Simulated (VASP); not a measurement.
# G0W0 gap of TiO2 (Rutile) against strain, part 3 of 5

How does the quasiparticle gap of TiO2 (Rutile) follow strain, and does the starting functional get the slope right? The cell is of the rutile type, one of the forms listed for this formula. The start is a cell from a database of measured crystal structures.

VASP 6.6.1, plane waves and PAW; the level of theory is named at each step.

So far, gap on the k-mesh (eV): step 4 (empty bands) 1.84.

## Step 5: G0W0

This step: G0W0 on PBE, no spin polarisation; plane waves and PAW (Ti_sv_GW, O_GW) (VASP 6.6.1).

One pass of GW corrects the levels to first order, with G and W from the starting orbitals.

INCAR reads:

```
SYSTEM = TiO2
PREC = Accurate
ENCUT = 440
ISMEAR = 0
SIGMA = 0.01
LREAL = .FALSE.
GGA = PE
NBANDS = 192
LASPH = .TRUE.
ALGO = EVGW0
NELMGW = 1
ENCUTGW = 120
NOMEGA = 48
PRECFOCK = Fast
NBANDSGW = 32
LWAVE = .FALSE.
LCHARG = .FALSE.
```

POSCAR reads:

```
TiO2
1.0
    4.5922000000      0.0000000000      0.0000000000
    0.0000000000      4.5922000000      0.0000000000
    0.0000000000      0.0000000000      2.9574000000
Ti O
2 4
Direct
    0.5000000000      0.5000000000      0.5000000000
    0.0000000000      0.0000000000      0.0000000000
    0.8040255103      0.1959744897      0.5000000000
    0.6959744897      0.6959744897      0.0000000000
    0.1959744897      0.8040255103      0.5000000000
    0.3040255103      0.3040255103      0.0000000000
```

KPOINTS reads:

```
Automatic mesh
0
Gamma
4 4 4
0 0 0
```

The projector-augmented-wave data sets are Ti_sv_GW and O_GW (PBE family, release 64).

Started as:

```bash
$ mpirun -np 8 vasp_std
```

Output:

```text
[banner, memory and clock lines left out]
running    8 mpi-ranks, on    1 nodes
 distrk:  each k-point on    8 cores,    1 groups
 distr:  one band on    1 cores,    8 groups

 POSCAR found type information on POSCAR TiO
 POSCAR found :  2 types and       6 ions
 [... a notice as in an earlier step ...]

|                                                                             |
|           W    W    AA    RRRRR   N    N  II  N    N   GGGG   !!!           |
|           W    W   A  A   R    R  NN   N  II  NN   N  G    G  !!!           |
|           W    W  A    A  R    R  N N  N  II  N N  N  G       !!!           |
|           W WW W  AAAAAA  RRRRR   N  N N  II  N  N N  G  GGG   !            |
|           WW  WW  A    A  R   R   N   NN  II  N   NN  G    G                |
|           W    W  A    A  R    R  N    N  II  N    N   GGGG   !!!           |
|                                                                             |
|     The default for ENCUTGWSOFT is different in this version of VASP.       |
|     please manually set ENCUTGWSOFT =120 in the INCAR file.                 |
|                                                                             |

 LDA part: xc-table for (Slater+PW92), standard interpolation
 found WAVECAR, reading the header
 POSCAR, INCAR and KPOINTS ok, starting setup
 FFT: planning ... GRIDC
 FFT: planning ... GRID_SOFT
 FFT: planning ... GRID
 reading WAVECAR
 the WAVECAR file was read successfully
 initial charge from wavefunction
 available memory per node:    119.10 GB, setting MAXMEM to    121956

 The Fermi energy was updated, please check that it is located mid-gap
 values below the HOMO (VB) or above the LUMO (CB) will cause erroneous energies
 E-fermi :   5.7826

 calculate exact exchange contribution
 the WAVEDER file was read successfully
|                                                                             |
|           W    W    AA    RRRRR   N    N  II  N    N   GGGG   !!!           |
|           W    W   A  A   R    R  NN   N  II  NN   N  G    G  !!!           |
|           W    W  A    A  R    R  N N  N  II  N N  N  G       !!!           |
|           W WW W  AAAAAA  RRRRR   N  N N  II  N  N N  G  GGG   !            |
|           WW  WW  A    A  R   R   N   NN  II  N   NN  G    G                |
|           W    W  A    A  R    R  N    N  II  N    N   GGGG   !!!           |
|                                                                             |
|     Automatic setting of frequency mesh for GW failed. Frequency mesh       |
|     properly not suitable for determining QP energies. Consider             |
|     increasing number of kpoints.                                           |
|                                                                             |

energies w=
    0.000    0.000    0.858    0.000    1.713    0.000    2.561    0.000
    3.399    0.000    4.225    0.000    5.037    0.000    5.834    0.000
    6.616    0.000    7.383    0.000    8.137    0.000    8.879    0.000
    9.610    0.000   10.332    0.000   11.049    0.000   11.761    0.000
   12.474    0.000   13.188    0.000   13.908    0.000   14.637    0.000
   15.379    0.000   16.138    0.000   16.919    0.000   17.727    0.000
   18.568    0.000   19.448    0.000   20.377    0.000   21.363    0.000
   22.417    0.000   23.553    0.000   24.788    0.000   26.143    0.000
   27.639    0.000   29.314    0.000   31.207    0.000   33.371    0.000
   35.883    0.000   38.840    0.000   42.382    0.000   46.714    0.000
   52.141    0.000   59.142    0.000   68.520    0.000   81.718    0.000
  101.628    0.000  135.010    0.000  202.217    0.000  405.958    0.000
 responsefunction array rank=     200
 LDA part: xc-table for (Slater+PW92), standard interpolation

 min. memory requirement per mpi rank    204.0 MB, per node   1632.2 MB

 allocating   6 responsefunctions rank=   200
 shmem allocating  48 responsefunctions rank=   200
 response function shared by NCSHMEM nodes    1
 Doing            6  frequencies on each core in blocks of           48
NQ=   1    0.0000    0.0000    0.0000,
|.........|.........|.........|.........|.........|.........|.........|.........
 performed        737000 updates of chi_q(r,r)
[... 19 lines left out ...]
 performed       5626000 updates of chi_q(r,r)
 total number of BLAS operations       1591.51 Gflops
NQ=   7    0.0000    0.0000    0.2500,
|.........|.........|.........|.........|.........|.........|.........|.........
 performed       6535000 updates of chi_q(r,r)
 total number of BLAS operations       1829.83 Gflops
NQ=   8    0.2500    0.0000    0.2500,
|.........|.........|.........|.........|.........|.........|.........|.........
 performed       7837000 updates of chi_q(r,r)
 total number of BLAS operations       2202.05 Gflops
NQ=   9    0.5000    0.0000    0.2500,
|.........|.........|.........|.........|.........|.........|.........|.........
 performed       8992000 updates of chi_q(r,r)
 total number of BLAS operations       2535.64 Gflops
NQ=  10    0.2500    0.2500    0.2500,
|.........|.........|.........|.........|.........|.........|.........|.........
 performed      10196000 updates of chi_q(r,r)
 total number of BLAS operations       2861.80 Gflops
NQ=  11    0.5000    0.2500    0.2500,
|.........|.........|.........|.........|.........|.........|.........|.........
 performed      11498000 updates of chi_q(r,r)
 total number of BLAS operations       3230.09 Gflops
NQ=  12    0.5000    0.5000    0.2500,
|.........|.........|.........|.........|.........|.........|.........|.........
 performed      12407000 updates of chi_q(r,r)
 total number of BLAS operations       3509.55 Gflops
NQ=  13    0.0000    0.0000    0.5000,
|.........|.........|.........|.........|.........|.........|.........|.........
 performed      13144000 updates of chi_q(r,r)
 total number of BLAS operations       3704.92 Gflops
NQ=  14    0.2500    0.0000    0.5000,
|.........|.........|.........|.........|.........|.........|.........|.........
 performed      14299000 updates of chi_q(r,r)
 total number of BLAS operations       4017.77 Gflops
NQ=  15    0.5000    0.0000    0.5000,
|.........|.........|.........|.........|.........|.........|.........|.........
 performed      15183000 updates of chi_q(r,r)
 total number of BLAS operations       4257.40 Gflops
NQ=  16    0.2500    0.2500    0.5000,
|.........|.........|.........|.........|.........|.........|.........|.........
 performed      16141000 updates of chi_q(r,r)
 total number of BLAS operations       4534.20 Gflops
NQ=  17    0.5000    0.2500    0.5000,
|.........|.........|.........|.........|.........|.........|.........|.........
 performed      17296000 updates of chi_q(r,r)
 total number of BLAS operations       4833.60 Gflops
NQ=  18    0.5000    0.5000    0.5000,
|.........|.........|.........|.........|.........|.........|.........|.........
 performed      18033000 updates of chi_q(r,r)
 total number of BLAS operations       5016.30 Gflops
 resolving degeneracies of screened two electron integrals

 calculate QP shifts <psi_nk| G(iteration)W_0 |psi_nk>: iteration 1
 entering main loop
```

Run time: 4.2 min. Hardware: 8 MPI ranks of Intel Xeon 6975P-C (Granite Rapids), shared host; peak memory 2 GiB; 27 min of CPU time.

From OUTCAR (step 5):

```text
   k-points           NKPTS =     18   k-points in BZ     NKDIM =     64   number of bands    NBANDS=    192

   NELECT =      48.0000    total number of electrons

 E-fermi :   5.7826

 QP shifts <psi_nk| G(iteration)W_0 |psi_nk>: iteration 1
 for sc-GW calculations column KS-energies equals QP-energies in previous step
 and V_xc(KS)=  KS-energies - (<T + V_ion + V_H > + <T+V_H+V_ion>^1  + <V_x>^1)
 k-point   1 :       0.0000    0.0000    0.0000
  band No.  KS-energies  QP-energies   sigma(KS)   V_xc(KS)     V^pw_x(r,r')   Z            occupation Imag(sigma)
    ...
     21       4.1410       3.9295     -20.8029     -20.5125     -25.3154       0.7284       2.0000       0.3616
     22       4.3919       4.2664     -20.5603     -20.3876     -24.9795       0.7263       2.0000       0.3604
     23       4.3919       4.2664     -20.5603     -20.3876     -24.9795       0.7263       2.0000       0.3604
     24       4.8604       4.7395     -20.3366     -20.1673     -24.9364       0.7140       2.0000       0.3837
     25       6.7047       8.2180     -17.4799     -19.5766     -11.1915       0.7217       0.0000      -0.3972
     26       6.9890       8.4136     -17.3009     -19.2691     -11.2806       0.7238       0.0000      -0.3959
     27       7.2376       8.7123     -17.8137     -19.9028     -11.3834       0.7059       0.0000      -0.4300
     28       7.3431       8.8779     -18.0776     -20.2458     -11.4354       0.7079       0.0000      -0.4411
    ...

 k-point   2 :       0.2500    0.0000    0.0000
  band No.  KS-energies  QP-energies   sigma(KS)   V_xc(KS)     V^pw_x(r,r')   Z            occupation Imag(sigma)
    ...
     21       3.4064       3.2132     -19.5941     -19.3261     -23.8685       0.7206       2.0000       0.4107
     22       3.7761       3.5728     -20.4265     -20.1469     -24.7457       0.7273       2.0000       0.3680
     23       4.0247       3.8750     -19.9993     -19.7906     -24.4426       0.7169       2.0000       0.3979
     24       4.6231       4.4646     -20.1237     -19.9017     -24.7859       0.7138       2.0000       0.3966
     25       7.0008       8.4804     -17.7001     -19.7646     -11.5255       0.7167       0.0000      -0.4106
     26       7.3172       8.7193     -17.5643     -19.5311     -11.4810       0.7129       0.0000      -0.4295
     27       7.5744       9.0938     -18.3015     -20.4622     -11.6513       0.7032       0.0000      -0.4624
     28       7.6466       9.1298     -18.2984     -20.4132     -11.8546       0.7013       0.0000      -0.4589
    ...

[... 8 parts as in an earlier step ...]

[... 7 further parts left out ...]
```

This step gave:

```
quasiparticle gap on the mesh                 : 3.425 eV
smallest direct quasiparticle gap on the mesh : 3.479 eV
gap of the starting orbitals on the mesh      : 1.844 eV
```

GW takes the gap from 1.844 to 3.425 eV. The value holds for 192 bands, ENCUTGW = 120 eV and this mesh, and isn't shown to be converged in them. VASP warns that the automatic setting of its frequency mesh failed and advises more k points, so the value is in doubt.

## Step 6: Ground state of a strained cell, scale 0.98

This step: PBE, no spin polarisation; plane waves and PAW (Ti_sv_GW, O_GW) (VASP 6.6.1).

The two in-plane lattice vectors are scaled by 0.98, at the same cutoff, mesh and band count, and the chain is run again.

INCAR reads:

```
SYSTEM = TiO2
PREC = Accurate
ENCUT = 440
EDIFF = 1E-08
NELM = 100
ISMEAR = 0
SIGMA = 0.01
LREAL = .FALSE.
ALGO = Normal
GGA = PE
NBANDS = 30
LASPH = .TRUE.
LORBIT = 11
LWAVE = .TRUE.
LCHARG = .FALSE.
KPAR = 8
```

Edit POSCAR of step 5 so:

```diff
@@ -2,4 +2,4 @@
 1.0
-    4.5922000000      0.0000000000      0.0000000000
-    0.0000000000      4.5922000000      0.0000000000
+    4.5003560000      0.0000000000      0.0000000000
+    0.0000000000      4.5003560000      0.0000000000
     0.0000000000      0.0000000000      2.9574000000
```

KPOINTS is that of step 5.

Started as:

```bash
$ mpirun -np 8 vasp_std
```

Output:

```text
[... set-up lines as in an earlier step ...]
 entering main loop
       N       E                     dE             d eps       ncg     rms          rms(c)
DAV:   1     0.857257347358E+03    0.85726E+03   -0.22016E+04  1240   0.164E+03
DAV:   2     0.370316095357E+02   -0.82023E+03   -0.78751E+03  1772   0.962E+02
DAV:   3    -0.767826479689E+02   -0.11381E+03   -0.10988E+03  1854   0.369E+02
DAV:   4    -0.808043344605E+02   -0.40217E+01   -0.40074E+01  1880   0.785E+01
DAV:   5    -0.809470278602E+02   -0.14269E+00   -0.14220E+00  1778   0.166E+01    0.260E+01
DAV:   6    -0.583622555256E+02    0.22585E+02   -0.11194E+02  1864   0.120E+02    0.972E+00
DAV:   7    -0.581679983420E+02    0.19426E+00   -0.96289E+00  1928   0.448E+01    0.398E+00
DAV:   8    -0.581080271179E+02    0.59971E-01   -0.11724E+00  2008   0.155E+01    0.175E+00
DAV:   9    -0.580844485904E+02    0.23579E-01   -0.78528E-01  1896   0.159E+01    0.131E+00
DAV:  10    -0.580450508602E+02    0.39398E-01   -0.24369E-01  2016   0.772E+00    0.302E-01
DAV:  11    -0.580432183053E+02    0.18326E-02   -0.16122E-02  1920   0.210E+00    0.587E-02
DAV:  12    -0.580436060683E+02   -0.38776E-03   -0.16387E-03  2024   0.390E-01    0.113E-01
DAV:  13    -0.580433114632E+02    0.29461E-03   -0.14509E-03  1880   0.606E-01    0.163E-02
DAV:  14    -0.580433116825E+02   -0.21929E-06   -0.77927E-05  1992   0.148E-01    0.252E-03
DAV:  15    -0.580433123099E+02   -0.62741E-06   -0.23029E-06  1872   0.173E-02    0.775E-04
DAV:  16    -0.580433125905E+02   -0.28064E-06   -0.24327E-07  1872   0.554E-03    0.709E-04
DAV:  17    -0.580433125062E+02    0.84343E-07   -0.16793E-08  1024   0.278E-03    0.210E-04
DAV:  18    -0.580433125077E+02   -0.14925E-08   -0.32562E-08  1248   0.161E-03
   1 F= -.58043313E+02 E0= -.58043313E+02  d E =-.192274-174
 writing wavefunctions
```

Elapsed: 8.2 s, on 8 MPI ranks; peak memory 1.4 GiB.

OUTCAR, selected parts (step 6):

```text
   ENCUT  =  440.0 eV  32.34 Ry    5.69 a.u.   7.70  7.70  5.06*2*pi/ulx,y,z

   NELECT =      48.0000    total number of electrons

 E-fermi :   5.5441

 k-point     1 :       0.0000    0.0000    0.0000
  band No.  band energies     occupation
    ...
     20       3.1552      2.00000
     21       4.5551      2.00000
     22       4.8741      2.00000
     23       4.8741      2.00000
     24       5.3459      2.00000
     25       7.2649      0.00000
     26       7.6076      0.00000
     27       7.7550      0.00000
     28       7.8718      0.00000
     29       7.8718      0.00000
    ...

  Total        4.4676393      4.4676393      3.1196987      0.0000000      0.0000000      0.0000000
  in kB      119.5046700    119.5046700     83.4486702      0.0000000      0.0000000      0.0000000
  external PRESSURE =     107.4860034 kB  Pullay stress =       0.0000000 kB

 POSITION                                       TOTAL-FORCE (eV/Angst)
 -----------------------------------------------------------------------------------
      2.25018      2.25018      1.47870         0.000000     -0.000000      0.000000
      0.00000      0.00000      0.00000         0.000000     -0.000000      0.000000
      3.61840      0.88195      1.47870        -0.082266      0.082266     -0.000000
      3.13213      3.13213      0.00000         0.082266      0.082266     -0.000000
      0.88195      3.61840      1.47870         0.082266     -0.082266      0.000000
      1.36822      1.36822      0.00000        -0.082266     -0.082266      0.000000
 -----------------------------------------------------------------------------------
    total drift:                               -0.000000     -0.000000     -0.000000

  FREE ENERGIE OF THE ION-ELECTRON SYSTEM (eV)
  ---------------------------------------------------
  free  energy   TOTEN  =       -58.0433125077 eV

  energy  without entropy=      -58.0433125077  energy(sigma->0) =      -58.04331251

[... 5 parts as in an earlier step ...]

[... 11 further parts left out ...]
```

Numbers from this step:

| Quantity | Value |
| --- | --- |
| free energy (TOTEN) | -58.0433 eV |
| Fermi energy | 5.544 eV |
| pressure | 10.75 GPa |
| gap on the k-mesh | 1.919 eV |
| least direct gap on the k-mesh | 1.919 eV |

The run ends at a pressure of 10.75 GPa, with forces up to 0.12 eV/Å.

## Step 7: Empty bands, scale 0.98

The empty bands are made again, for the run that follows.

INCAR reads:

```
SYSTEM = TiO2
PREC = Accurate
ENCUT = 440
ISMEAR = 0
SIGMA = 0.01
LREAL = .FALSE.
GGA = PE
NBANDS = 192
LASPH = .TRUE.
ALGO = Exact
NELM = 1
LWAVE = .TRUE.
LCHARG = .FALSE.
LOPTICS = .TRUE.
NEDOS = 1000
CSHIFT = 0.1
```

POSCAR is that of step 6.

KPOINTS is that of step 6.

Started as:

```bash
$ mpirun -np 8 vasp_std
```

Output:

```text
[... set-up lines as in an earlier step ...]
 entering main loop
       N       E                     dE             d eps       ncg     rms          rms(c)
DIA:   1    -0.580433125113E+02   -0.58043E+02    0.00000E+00     0   0.000E+00
   1 F= -.58043313E+02 E0= -.58043313E+02  d E =-.417113E-62
 writing wavefunctions
 optical routines
 imaginary and real dielectric function
 recalculating local potential from charge density
 direction            1
 direction            2
 direction            3
```

Run time: 14 s. Hardware: 8 MPI ranks; peak memory 1.8 GiB; 89 s of CPU time.

From OUTCAR (step 7):

```text
  Total        4.4665029      4.4665029      3.1184232     -0.0000000      0.0000000      0.0000000
  in kB      119.4742720    119.4742720     83.4145528     -0.0000000      0.0000000      0.0000000
  external PRESSURE =     107.4543656 kB  Pullay stress =       0.0000000 kB

 POSITION                                       TOTAL-FORCE (eV/Angst)
 -----------------------------------------------------------------------------------
      2.25018      2.25018      1.47870         0.000000     -0.000000      0.000000
      0.00000      0.00000      0.00000         0.000000     -0.000000      0.000000
      3.61840      0.88195      1.47870        -0.082266      0.082266      0.000000
      3.13213      3.13213      0.00000         0.082266      0.082266      0.000000
      0.88195      3.61840      1.47870         0.082266     -0.082266     -0.000000
      1.36822      1.36822      0.00000        -0.082266     -0.082266     -0.000000
 -----------------------------------------------------------------------------------
    total drift:                               -0.000000     -0.000000     -0.000000

  FREE ENERGIE OF THE ION-ELECTRON SYSTEM (eV)
  ---------------------------------------------------
  free  energy   TOTEN  =       -58.0433125113 eV

  energy  without entropy=      -58.0433125113  energy(sigma->0) =      -58.04331251

[... 2 parts as in an earlier step ...]

[... 1 further part left out ...]
[key lines of the parts left out:]
E-fermi :   5.4618
```

## Correction: the frequency grid was too coarse

The log of the run of step 5 flags a fault:

```text
 -----------------------------------------------------------------------------
|                                                                             |
|           W    W    AA    RRRRR   N    N  II  N    N   GGGG   !!!           |
|           W    W   A  A   R    R  NN   N  II  NN   N  G    G  !!!           |
|           W    W  A    A  R    R  N N  N  II  N N  N  G       !!!           |
|           W WW W  AAAAAA  RRRRR   N  N N  II  N  N N  G  GGG   !            |
|           WW  WW  A    A  R   R   N   NN  II  N   NN  G    G                |
|           W    W  A    A  R    R  N    N  II  N    N   GGGG   !!!           |
|                                                                             |
|     Automatic setting of frequency mesh for GW failed. Frequency mesh       |
|     properly not suitable for determining QP energies. Consider             |
|     increasing number of kpoints.                                           |
|                                                                             |
 -----------------------------------------------------------------------------
```

The input set NOMEGA = 48 and nothing else about the grid, which reaches 406 eV with a spacing of 0.72 eV near 10 eV. Its first step, 0.86 eV, is too large beside a starting gap of 1.84 eV. The warning suggests more k points, but the grid itself can be refined on the same mesh. Unless CSHIFT is set, fewer frequencies also mean a wider broadening of the response, and a wide broadening shifts the quasiparticle levels.

The cure is more frequencies, with the end of the grid's dense part (OMEGAMAX) set by hand. CSHIFT is fixed as well, or the broadening would change with every grid. After a fresh ground state and empty bands, the GW step runs with these changes:

```diff
-NOMEGA = 48
+NOMEGA = 384
+MAXMEM = 1400
+OMEGAMAX = 30
+CSHIFT = 0.2
```

MAXMEM only caps each rank's memory. The series that tests it:

| run | NOMEGA | OMEGAMAX (eV) | CSHIFT (eV) | spacing near 10 eV (eV) | grid warning | gap (eV) | wall time |
| --- | --- | --- | --- | --- | --- | --- | --- |
| first run | 48 | default | default | 0.72 | yes | 3.425 | 4.2 min |
| the same again | 48 | default | default | 0.72 | yes | 3.425 | 7.5 min |
| test | 192 | 30 | 0.4 | 0.31 | no | 3.208 | 7.7 min |
| test | 192 | 30 | 0.2 | 0.31 | no | 3.180 | 5.7 min |
| rerun | 384 | 30 | 0.2 | 0.15 | no | 3.188 | 8.1 min |

Doubling the grid from 192 to 384 points moves the gap by 8 meV, and the warning is gone. Halving the broadening from 0.4 to 0.2 eV moves it by 29 meV. That leaves about 0.03 eV of doubt from the frequency integration. Differences are taken before rounding. The first run was on 8 MPI ranks of Intel Xeon 6975P-C (Granite Rapids), shared host. The new runs used another build of VASP 6.6.1, on 8 MPI ranks of AMD EPYC (Zen 3) in a virtual machine, shared host.

The quasiparticle gap on this mesh is 3.19 eV, not 3.42 eV: the first grid put it 0.24 eV (7 %) too high. The GW correction to the starting gap is +1.34 eV in place of +1.58 eV. The smallest direct gap goes from 3.48 to 3.24 eV. Anything else that rests on VASP's first quasiparticle levels still carries the first grid's error. The reruns keep the bands, response cutoff and k mesh of the first, so they say nothing about convergence in those.

(Part 3 of 5 ends here.)

[Lines on the potential files, build, host, timing and source positions are cut from VASP's logs without a mark.]

[Logs are printed without paths, hosts, clocks, repeated set-up lines and the standing remarks that a program may print on its own settings, such as how far it seeks lower states.]

[Hosts, paths, dates, database ids (printed as entryN), source tags and the programs' standing remarks are cut or masked in the printed files.]

[Pressures printed for these runs are not shown converged in the cutoff: they can be off by several GPa and have the wrong sign.]

[In band tables of VASP the shares of atoms and orbitals are scaled to a sum of 1 inside the atoms' spheres.]
